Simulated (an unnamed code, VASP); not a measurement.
# Cross-check of PdPt (Pd-Pt stack, (111) layers) between VASP and the unnamed code, part 2 of 2

Aim: how closely do two programs agree when they are given the same cell, functional and k mesh? Of the first pair: The structure shown is the start of the unnamed-code relaxation below; VASP solves that cell, so the two are compared at the walk's first step.

VASP 6.6.1 and the unnamed code.

So far. Step 3 (VASP: single point, PBEsol, start cell, pair 1): The run ends at a pressure of -2.53 GPa, with forces up to 0.15 eV/Å. Step 6 (VASP: single point, PBEsol, relaxed cell, pair 2): The run ends at a pressure of -0.11 GPa, with forces up to 0.014 eV/Å.

## 7. Differences

What differs besides the data sets and the points named for the pairs above, as far as they apply: the data sets hold 36 valence electrons in the unnamed code (on its default PAW (the set named soft_2) files) and 20 in VASP. Total energies have different zeros and are not compared.

The largest component of a force difference here is 14 meV/Å. Where the cell holds vacuum, a pressure given here is an average over it and none of the material.

## 8. The unnamed code: relaxation, PBEsol

This run makes the geometry at which the two programs are then compared.

The structure compared here is the end of the unnamed-code relaxation.

input.yaml

```yaml
crystal:
  lattice:
    - [2.6549986059, 0.0, 0.0]
    - [-1.3274993029, 2.2992962397, 0.0]
    - [0.0, 0.0, 28.3264248055]
  atoms:
    - { symbol: Pd, position: [0.0, 0.0, 0.1930941943] }
    - { symbol: Pt, position: [0.3333333333, 0.6666666667, 0.2751332679] }
  periodic: [true, true, false]
kpoints:
  mp_grid: { grid: [12, 12, 1] }
hamiltonian:
  xc: pbesol
scf:
  occupations: { method: methfessel_paxton, width: 0.2 }
output:
  forces: true
  stress: true
  eigenvalues: true
  write_density: true
  write_potential: true
  elf: true
  volumetric_format: npy
relax:
  adjacent_minimum: "off"
  f_tol: 0.001
  max_steps: 60
  cell: { stress_2d_tol: 0.002 }
```

Started as:

```
dft run input.yaml --threads 4 --pin off --max-ram 16384MiB --backend cpu --events-out ev --progress --plain --runs-dir out
```

Some long numbers in the logs are rounded to 6 decimals here.

The log of the run:

```text
[...]
Crystal: 2 atoms, lattice volume = 172.922 Å³
Basis set: ecut = 420 eV, 3461 PW (Γ), exchange–correlation on 36×36×384 points (8 copies of the dense FFT grid, shifted against one another)
Bands: 22, of which v1, the nominal top of the filled ones, is band 18 counted from 1 (17 counted from 0)
Symmetry: 6 space group operations
[...]
k-points: 19 of 144 (time reversal used)
[...]
k-point 18: bands = [... 14 lower, -8.2082, -6.9998, -6.0924, -5.8833, 0.7462, 2.2665, 2.4179, 3.2616]
--- Relaxed structure (4 steps of the walk, 4 accepted, 1 SCFs on fresh bases) ---
[...]
cell:  # Å, volume = 172.8351 Å³
    - [2.654329, -2.8860205232267918e-11, 0]
    - [-1.327164, 2.298716, 0]
    - [0, 0, 28.3264248055]
  atoms:
    - { symbol: Pd, position: [0, -2.775557561562905e-17, 0.193067] }
    - { symbol: Pt, position: [0.333333, 0.666667, 0.275161] }
[key lines of the parts left out:]
SCF converged after 11 iterations
Free energy (F): -19289.205181 eV
Fermi energy:    -5.519527 eV
P = ½ c Tr σ = -0.0016 N/m
```

It took 15 s on 4 threads of Arm Neoverse V1, shared host; peak memory 0.48 GiB.

## 9. VASP: single point, PBEsol, relaxed cell, pair 3

The same cell, functional, mesh and smearing now go to VASP, with its own data sets.

INCAR

```
SYSTEM = PdPt
PREC = Accurate
ENCUT = 400
EDIFF = 1E-06
NELM = 120
ISMEAR = 1
SIGMA = 0.2
LREAL = .FALSE.
ALGO = Normal
GGA = PS
NBANDS = 16
LASPH = .TRUE.
LORBIT = 11
LWAVE = .FALSE.
LCHARG = .FALSE.
ISIF = 2
LDIPOL = .TRUE.
IDIPOL = 3
DIPOL = 0.5 0.5 0.234
LVHAR = .TRUE.
GGA_COMPAT = .FALSE.
NELMDL = -8
KPAR = 2
```

POSCAR

```
PdPt
1.0
    2.6543288293      0.0000000000      0.0000000000
   -1.3271644146      2.2987161962      0.0000000000
    0.0000000000      0.0000000000     28.3264248055
Pd Pt
1 1
Direct
    0.0000000000      0.0000000000      0.1930668580
    0.3333333333      0.6666666667      0.2751606042
```

KPOINTS

```
Automatic mesh
0
Gamma
12 12 1
0 0 0
```

Potentials, in the order of the species: Pd and Pt (PBE family, release 64).

Started as:

```
mpirun -np 2 vasp_std
```

The log of the run:

```text
[... set-up lines as in an earlier step ...]
 entering main loop
       N       E                     dE             d eps       ncg     rms          rms(c)
DAV:   1     0.114721312003E+03    0.11472E+03   -0.66025E+03   616   0.773E+02
DAV:   2    -0.837295065213E+01   -0.12309E+03   -0.11514E+03   856   0.175E+02
DAV:   3    -0.124874493431E+02   -0.41145E+01   -0.40495E+01   688   0.404E+01
DAV:   4    -0.125422758179E+02   -0.54826E-01   -0.54545E-01   888   0.468E+00
[...]
DAV:  25    -0.116702120961E+02   -0.55531E-05   -0.32394E-07   680   0.233E-03    0.102E-03
DAV:  26    -0.116702133447E+02   -0.12486E-05   -0.45840E-08   696   0.121E-03    0.784E-04
DAV:  27    -0.116702140729E+02   -0.72825E-06   -0.14874E-08   640   0.749E-04
   1 F= -.11670214E+02 E0= -.11665936E+02  d E =-.128335E-01
```

Parts of OUTCAR (step 9):

```text
  Total       -0.1246353     -0.1246353     -0.0971979     -0.0000000      0.0000000      0.0000000
  in kB       -1.1553670     -1.1553670     -0.9010223     -0.0000000      0.0000000      0.0000000
  external PRESSURE =      -1.0705855 kB  Pullay stress =       0.0000000 kB

 POSITION                                       TOTAL-FORCE (eV/Angst)
 -----------------------------------------------------------------------------------
      0.00000      0.00000      5.46889         0.000000      0.000000      0.015485
     -0.00000      1.53248      7.79432        -0.000000      0.000000     -0.015485
 -----------------------------------------------------------------------------------
    total drift:                               -0.000000     -0.000000     -0.000491

  FREE ENERGIE OF THE ION-ELECTRON SYSTEM (eV)
  ---------------------------------------------------
  free  energy   TOTEN  =       -11.6702140729 eV

  energy  without entropy=      -11.6573805901  energy(sigma->0) =      -11.66593625

[... 1 part as in an earlier step ...]

[... 2 further parts left out ...]
[key lines of the parts left out:]
E-fermi :  -2.7916
```

The run ends at a pressure of -0.11 GPa, with forces up to 0.015 eV/Å.

## 10. Differences

What differs besides the data sets and the points named for the pairs above, as far as they apply: the data sets hold 36 valence electrons in the unnamed code (on its default PAW (the set named soft_2) files) and 20 in VASP. Total energies have different zeros and are not compared.

The largest component of a force difference here is 15 meV/Å. Where the cell holds vacuum, a pressure given here is an average over it and none of the material.

## 11. What came out

| Quantity | Value |
| --- | --- |
| r.m.s. force difference (single point, PBEsol, start cell, pair 1) | 10 meV/Å |
| r.m.s. force difference (single point, PBEsol, relaxed cell, pair 2) | 7.9 meV/Å |
| r.m.s. force difference (single point, PBEsol, relaxed cell, pair 3) | 8.9 meV/Å |

**Reading.** The r.m.s. force difference is 10 meV/Å (single point, PBEsol, start cell, pair 1), within the 12 meV/Å picked in this series as the mark of a large difference. The data sets hold unlike numbers of valence electrons (36 in the unnamed code and 20 in VASP), so part of the differences may come from the potentials. How closely two codes agree says nothing of how well the functional describes the real material.

[Lines on the potential files, build, host, timing and source positions are cut from VASP's logs without a mark.]

[Logs are printed without paths, hosts, clocks, repeated set-up lines and the standing remarks that a program may print on its own settings, such as how far it seeks lower states.]

[Hosts, paths, dates, database ids (printed as entryN), source tags and the programs' standing remarks are cut or masked in the printed files.]
